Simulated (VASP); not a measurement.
# PbSe (Fm-3m) in VASP: G0W0 quasiparticle levels with PBE

Aim: the G0W0 quasiparticle levels of PbSe with PBE.

All numbers are computed with VASP 6.6.1; they aren't measurements. Logs are shortened: lines on timing, memory, paths and dates and some standing lists are left out, and cuts for length are marked.

### Step 1. The cell of the first run

It takes space group Fm-3m (No. 225, cubic). The conventional cell has a = 6.139 Å, b = 6.139 Å, c = 6.139 Å, α = 90.00°, β = 90.00°, γ = 90.00°. Within 4.0 Å of Pb (site symmetry m-3m) lie 6 Se at 3.07 Å. Within 4.0 Å of Se (site symmetry m-3m) lie 6 Pb at 3.07 Å.

### Step 2. G0W0 quasiparticle levels, PBE

POSCAR

```
PbSe
1.0
    0.0000000000      3.0696893639      3.0696893639
    3.0696893639      0.0000000000      3.0696893639
    3.0696893639      3.0696893639      0.0000000000
Pb Se
1 1
Direct
    0.0000000000      0.0000000000      0.0000000000
    0.5000000000      0.5000000000      0.5000000000
```

INCAR.step1

```
SYSTEM = PbSe
PREC = Accurate
ENCUT = 500
EDIFF = 1E-8
ISMEAR = 0
SIGMA = 0.01
LREAL = .FALSE.
LASPH = .TRUE.
NELM = 60
ALGO = Normal
LWAVE = .TRUE.
LCHARG = .FALSE.
GGA = PE
```

INCAR.step2

```
SYSTEM = PbSe
PREC = Accurate
ENCUT = 500
EDIFF = 1E-8
ISMEAR = 0
SIGMA = 0.01
LREAL = .FALSE.
LASPH = .TRUE.
NELM = 1
ALGO = Exact
LWAVE = .TRUE.
LCHARG = .FALSE.
GGA = PE
NBANDS = 71
LOPTICS = .TRUE.
ISTART = 1
```

INCAR.step3

```
SYSTEM = PbSe
PREC = Accurate
ENCUT = 500
EDIFF = 1E-8
ISMEAR = 0
SIGMA = 0.01
LREAL = .FALSE.
LASPH = .TRUE.
ALGO = EVGW0
LWAVE = .FALSE.
LCHARG = .FALSE.
GGA = PE
NELMGW = 1
NBANDS = 71
ENCUTGW = 80.0
NOMEGA = 48
PRECFOCK = Fast
ISTART = 1
NBANDSGW = 19
```

KPOINTS

```
regular mesh
0
G
  4 4 4
  0 0 0
```

Potentials or basis: VASP PAW PBE potentials, release 64 (Pb_d_GW, Se_GW).

Launch:

```
$ cat potpaw_PBE.64/Pb_d_GW/POTCAR potpaw_PBE.64/Se_GW/POTCAR > POTCAR
$ cp INCAR.step1 INCAR
$ mpirun -np 1 vasp_std > vasp.out
$ cp INCAR.step2 INCAR
$ mpirun -np 1 vasp_std > vasp.out
$ cp INCAR.step3 INCAR
$ mpirun -np 1 vasp_std > vasp.out
```

OUTCAR:

```text
SYSTEM = PbSe
   PREC = Accurate
   ENCUT = 500
   EDIFF = 1E-8
   ISMEAR = 0
   LREAL = .FALSE.
   LASPH = .TRUE.
   GGA = PE
   NELMGW = 1
   ENCUTGW = 80.0
   PRECFOCK = Fast
   ISTART = 1

 ion  position               nearest neighbor table
   1  0.000  0.000  0.000-
   2  0.500  0.500  0.500-

  LATTYP: Found a face centered cubic cell.
 ALAT       =     6.1393787278

  Lattice vectors:

 A1 = (   0.0000000000,   3.0696893639,   3.0696893639)
 A2 = (   3.0696893639,   0.0000000000,   3.0696893639)
 A3 = (   3.0696893639,   3.0696893639,   0.0000000000)

Analysis of symmetry for initial positions (statically):
=====================================================================
 Subroutine PRICEL returns:
 Original cell was already a primitive cell.

 Routine SETGRP: Setting up the symmetry group for a
 face centered cubic supercell.

 Subroutine GETGRP returns: Found 48 space group operations
 (whereof 48 operations were pure point group operations)
 out of a pool of 48 trial point group operations.

The static configuration has the point symmetry O_h .

Analysis of symmetry for dynamics (positions and initial velocities):
=====================================================================
 Subroutine PRICEL returns:
 Original cell was already a primitive cell.

 Routine SETGRP: Setting up the symmetry group for a
 face centered cubic supercell.

 Subroutine GETGRP returns: Found 48 space group operations
 (whereof 48 operations were pure point group operations)
 out of a pool of 48 trial point group operations.

The dynamic configuration has the point symmetry O_h .

 Subroutine INISYM returns: Found 48 space group operations
 (whereof 48 operations are pure point group operations),
 and found     1 'primitive' translations

----------------------------------------------------------------------------------------

                                     Primitive cell

  volume of cell :      57.8513

  direct lattice vectors                    reciprocal lattice vectors
     0.000000000  3.069689364  3.069689364    -0.162882931  0.162882931  0.162882931
     3.069689364  0.000000000  3.069689364     0.162882931 -0.162882931  0.162882931
     3.069689364  3.069689364  0.000000000     0.162882931  0.162882931 -0.162882931

  length of vectors
     4.341196331  4.341196331  4.341196331     0.282121512  0.282121512  0.282121512

  position of ions in fractional coordinates (direct lattice)
     0.000000000  0.000000000  0.000000000
     0.500000000  0.500000000  0.500000000

  ion indices of the primitive-cell ions
   primitive index   ion index
                 1           1
                 2           2

----------------------------------------------------------------------------------------

 KPOINTS: regular mesh

Automatic generation of k-mesh.
 Grid dimensions read from file:
 generate k-points for:    4    4    4

 Generating k-lattice:

  Cartesian coordinates                     Fractional coordinates (reciprocal lattice)
    -0.040720733  0.040720733  0.040720733     0.250000000  0.000000000  0.000000000
     0.040720733 -0.040720733  0.040720733     0.000000000  0.250000000  0.000000000
     0.040720733  0.040720733 -0.040720733     0.000000000  0.000000000  0.250000000

  Length of vectors
     0.070530378  0.070530378  0.070530378

  Shift w.r.t. Gamma in fractional coordinates (k-lattice)
     0.000000000  0.000000000  0.000000000

 Subroutine IBZKPT returns following result:
 ===========================================

 Found      8 irreducible k-points:

 Following reciprocal coordinates:
            Coordinates               Weight
  0.000000  0.000000  0.000000      1.000000
  0.250000  0.000000  0.000000      8.000000
  0.500000  0.000000  0.000000      4.000000
  0.250000  0.250000  0.000000      6.000000
  0.500000  0.250000  0.000000     24.000000
 -0.250000  0.250000  0.000000     12.000000
  0.500000  0.500000  0.000000      3.000000
 -0.250000  0.500000  0.250000      6.000000
   k-points           NKPTS =      8   k-points in BZ     NKDIM =     64   number of bands    NBANDS=     71
   number of dos      NEDOS =    301   number of ions     NIONS =      2
   total plane-waves  NPLWV =  32768
   dimension x,y,z NGX =    32 NGY =   32 NGZ =   32
   dimension x,y,z NGXF=    64 NGYF=   64 NGZF=   64
   ions per type =               1   1
   NGX,Y,Z   is equivalent  to a cutoff of  12.25, 12.25, 12.25 a.u.
   NGXF,Y,Z  is equivalent  to a cutoff of  24.51, 24.51, 24.51 a.u.
 SYSTEM =  PbSe
   PREC   = accura    normal or accurate (medium, high low for compatibility)
   ISTART =      1    job   : 0-new  1-cont  2-samecut
   ICHARG =      0    charge: 1-file 2-atom 10-const
   ISPIN  =      1    spin polarized calculation?
   LNONCOLLINEAR =      F non collinear calculations
   LSORBIT =      F    spin-orbit coupling
   LASPH  =      T    aspherical Exc in radial PAW
   ENCUT  =  500.0 eV  36.75 Ry    6.06 a.u.   7.92  7.92  7.92*2*pi/ulx,y,z
   NELM   =     60;   NELMIN=  2; NELMDL=  0     # of ELM steps
   EDIFF  = 0.1E-07   stopping-criterion for ELM
   LREAL  =      F    real-space projection
   EDIFFG = 0.1E-06   stopping-criterion for IOM
   NSW    =      0    number of steps for IOM
   IBRION =     -1    ionic relax: 0-MD 1-quasi-New 2-CG
   NFREE  =      0    steps in history (QN), initial steepest desc. (CG)
   ISIF   =      0    stress and relaxation
   ISYM   =      3    0-nonsym 1-usesym 2-fastsym
   POTIM  = 0.5000    time-step for ionic-motion
   TEBEG  =    0.0;   TEEND  =   0.0 temperature during run
   PSTRESS=    0.0 pullay stress
   NELECT =      22.0000    total number of electrons
   NUPDOWN=      -1.0000    fix difference up-down
   EMIN   =  10.00;   EMAX   =-10.00  energy-range for DOS
   EFERMI =   0.00;   METHOD = LEGACY
   ISMEAR =     0;   SIGMA  =   0.01  broadening in eV -4-tet -1-fermi 0-gaus
   EFERMI_NEDOS =   21; number of points for ismear=-14 and -15
   IALGO  =     38    algorithm
   IMIX   =      4    mixing-type and parameters
     AMIX     =   0.40;   BMIX     =  1.00
     AMIX_MAG =   1.60;   BMIX_MAG =  1.00
  volume/ion in A,a.u.               =      28.93       195.20
  Fermi-wavevector in a.u.,A,eV,Ry     =   1.186073  2.241352 19.140246  1.406768
  Thomas-Fermi vector in A             =   2.322253
   LORBIT       =      0    0 simple, 1 ext, 2 COOP (PROOUT), +10 PAW based schemes
   GGA     = PE    functional components
   LHFCALC =     T    Hartree Fock is set to
   PRECFOCK=fast      Normal, Fast or Accurate (Low or Medium for compatibility)
   ENCUT4O =  -1.0   cutoff for four orbital integrals eV
   NKREDX  =     1    reduce k-point grid by
   NKREDY  =     1    reduce k-point grid by
   NKREDZ  =     1    reduce k-point grid by
   AEXX    =    1.0000 exact exchange contribution
   HFSCREEN=    0.0000 screening length (either q_TF or 0.3 A-1)
   HFSCREENC=   0.0000 screening length for correlation (either q_TF or 0.3 A-1)
   ENCUTFOCK=  -1.0 apply spherical cutoff to Coloumb kernel
   IVDW    =     0    specifies the selected vdW correction
   LEPSILON=     F    determine dielectric tensor
   LRPA    =     F    only Hartree local field effects (RPA)
   LRPAFORCE           =     F    calculate RPA forces
   ENCUTGW             =  80.0    cutoff for response function in eV
   ENCUTGWSOFT         =  64.0    soft cutoff for Coulomb kernel in GW response function in eV
   ENCUTLF             =  -1.0    cutoff for local field effects
   NELMGW              =     1    number of iterations in solving QP/BSE equation
   NELMHF              =     1    number of iterations in the inner HF iteration
   NKREDLFX            =     1    NKREDLFY  =   1   NKREDLFZ  =   1
 non-spin polarized calculation
 Gauss-broadening in eV      SIGMA  =   0.01
  energy-cutoff  :      500.00
  volume of cell :       57.85
 maximum number of plane-waves:      1480
  NGX = 18; NGY = 18; NGZ = 18
   NGX = 15   NGY = 15   NGZ = 15
 maximum number of plane-waves:       113
 NGX is ok and might be reduce to    14

 QP shifts <psi_nk| G(iteration)W_0 |psi_nk>: iteration 1
 for sc-GW calculations column KS-energies equals QP-energies in previous step
 and V_xc(KS)=  KS-energies - (<T + V_ion + V_H > + <T+V_H+V_ion>^1  + <V_x>^1)

 k-point   1 :       0.0000    0.0000    0.0000
  band No.  KS-energies  QP-energies   sigma(KS)   V_xc(KS)     V^pw_x(r,r')   Z            occupation Imag(sigma)

      1    -136.3582    -163.5806     -29.3077       5.4455     -36.1643       0.7833       2.0000       1.2194
      2     -13.6724     -22.1845     -20.4580      -9.8465     -25.2306       0.8022       2.0000       1.1261
      3     -13.6724     -22.1845     -20.4580      -9.8465     -25.2306       0.8022       2.0000       1.1261
      4     -13.6724     -22.1845     -20.4580      -9.8465     -25.2306       0.8022       2.0000       1.1261
      5     -13.6682     -22.1749     -20.5001      -9.8819     -25.3224       0.8011       2.0000       1.1491
      6     -13.6682     -22.1749     -20.5001      -9.8819     -25.3224       0.8011       2.0000       1.1491
[... 11 lines left out ...]
     18      11.2989      11.7014      -5.9579      -6.4347      -1.7522       0.8441       0.0000      -0.8998
     19      11.4183      11.8608      -7.8984      -8.4182      -3.8699       0.8512       0.0000      -0.8798

 k-point   2 :       0.2500    0.0000    0.0000
  band No.  KS-energies  QP-energies   sigma(KS)   V_xc(KS)     V^pw_x(r,r')   Z            occupation Imag(sigma)

      1    -136.3581    -163.5992     -29.3077       5.4458     -36.1643       0.7838       2.0000       1.2194
      2     -13.6808     -22.1893     -20.4785      -9.8741     -25.2950       0.8024       2.0000       1.1542
      3     -13.6808     -22.1893     -20.4785      -9.8741     -25.2950       0.8024       2.0000       1.1542
      4     -13.6706     -22.1851     -20.4574      -9.8462     -25.2310       0.8024       2.0000       1.1277
      5     -13.6556     -22.1771     -20.4900      -9.8592     -25.2730       0.8016       2.0000       1.1287
      6     -13.6556     -22.1771     -20.4900      -9.8592     -25.2730       0.8016       2.0000       1.1287
[... 11 lines left out ...]
     18      14.2685      14.9647      -7.4990      -8.3127      -3.1526       0.8557       0.0000      -1.1579
     19      14.9768      15.7888      -8.6518      -9.6036      -4.2479       0.8531       0.0000      -1.2145
[... 96 lines left out ...]
      1    -136.3581    -163.5860     -29.3076       5.4456     -36.1642       0.7835       2.0000       1.2194
      2     -13.7922     -22.0295     -20.2016      -9.9457     -25.1418       0.8032       2.0000       1.2622
      3     -13.6899     -22.1889     -20.4266      -9.8389     -25.2021       0.8027       2.0000       1.1311
      4     -13.6496     -22.1721     -20.5252      -9.8865     -25.3470       0.8011       2.0000       1.1476
      5     -13.6288     -22.1653     -20.5179      -9.8588     -25.2891       0.8009       2.0000       1.1193
      6     -13.6288     -22.1653     -20.5179      -9.8588     -25.2891       0.8009       2.0000       1.1193
[... 11 lines left out ...]
     18      15.7412      16.7596      -8.0508      -9.2500      -3.5352       0.8493       0.0000      -1.2093
     19      15.7412      16.7596      -8.0508      -9.2500      -3.5352       0.8493       0.0000      -1.2093

 k-point   8 :      -0.2500    0.5000    0.2500
  band No.  KS-energies  QP-energies   sigma(KS)   V_xc(KS)     V^pw_x(r,r')   Z            occupation Imag(sigma)

      1    -136.3581    -163.5869     -29.3077       5.4453     -36.1642       0.7835       2.0000       1.2194
      2     -13.7571     -22.0671     -20.2795      -9.9319     -25.1913       0.8031       2.0000       1.2341
      3     -13.6685     -22.1840     -20.5048      -9.8865     -25.3339       0.8020       2.0000       1.1615
      4     -13.6603     -22.1797     -20.4706      -9.8486     -25.2440       0.8020       2.0000       1.1253
      5     -13.6603     -22.1797     -20.4706      -9.8486     -25.2440       0.8020       2.0000       1.1253
      6     -13.6288     -22.1654     -20.5180      -9.8588     -25.2893       0.8009       2.0000       1.1193
[... 11 lines left out ...]
     18      15.7162      16.6180      -8.7672      -9.8260      -4.3494       0.8517       0.0000      -1.1660
     19      15.7584      16.8254      -8.0423      -9.2971      -3.5272       0.8503       0.0000      -1.2013
```

It took 4 min on 1 thread of Intel Xeon Platinum 8488C (Sapphire Rapids), shared host; peak memory 0.56 GiB.

What came out:

```yaml
Quasiparticle_gap: 1.15 eV
Least_direct_quasiparticle_gap: 1.15 eV
Band_gap_of_the_starting_levels_on_the_mesh: 0.32 eV
Least_direct_gap_of_the_starting_levels_on_the_mesh: 0.32 eV
```

Caveat: the k points lie up to 0.44 Å⁻¹ apart; screening cutoff and mesh are small and nothing is extrapolated, so the quasiparticle values aren't converged; spin-orbit coupling is left out, which moves the levels of the heavy elements.

Checking the settings:

There is a warning in the output of the VASP run above:

```
Automatic setting of frequency mesh for GW failed. Frequency mesh
properly not suitable for determining QP energies. Consider
increasing number of kpoints.
```

The frequency grid, with NOMEGA = 48 and OMEGAMAX left to VASP, is too coarse for a Kohn–Sham gap of 0.32 eV. The warning speaks of k-points, but it appears when OMEGAMAX/NOMEGA is more than about half the Kohn–Sham gap, and a denser frequency grid ends it on the same k mesh.

The run was repeated with these lines in the INCAR, all else as before:

```
NOMEGA = 208
OMEGAMAX = 30
```

The warning no longer appears. A third run, with NOMEGA = 320, tests whether that is enough.

|  | first run | second run | third run |
| --- | --- | --- | --- |
| quasiparticle gap (eV) | 1.15 | 0.50 | 0.46 |

The coarse grid made the gap 0.65 eV wider than the second run's. Refining further moves it by only 0.04 eV, so about 0.46 eV is the value to keep from these settings. The k mesh, the bands and the response cutoff are unchanged, so this says nothing about their convergence.

All runs used VASP 6.6.1, the later ones in a build with local bug fixes that don't change this comparison. The second took 147 s on one core of an Intel Xeon 6975P-C, on a shared host.
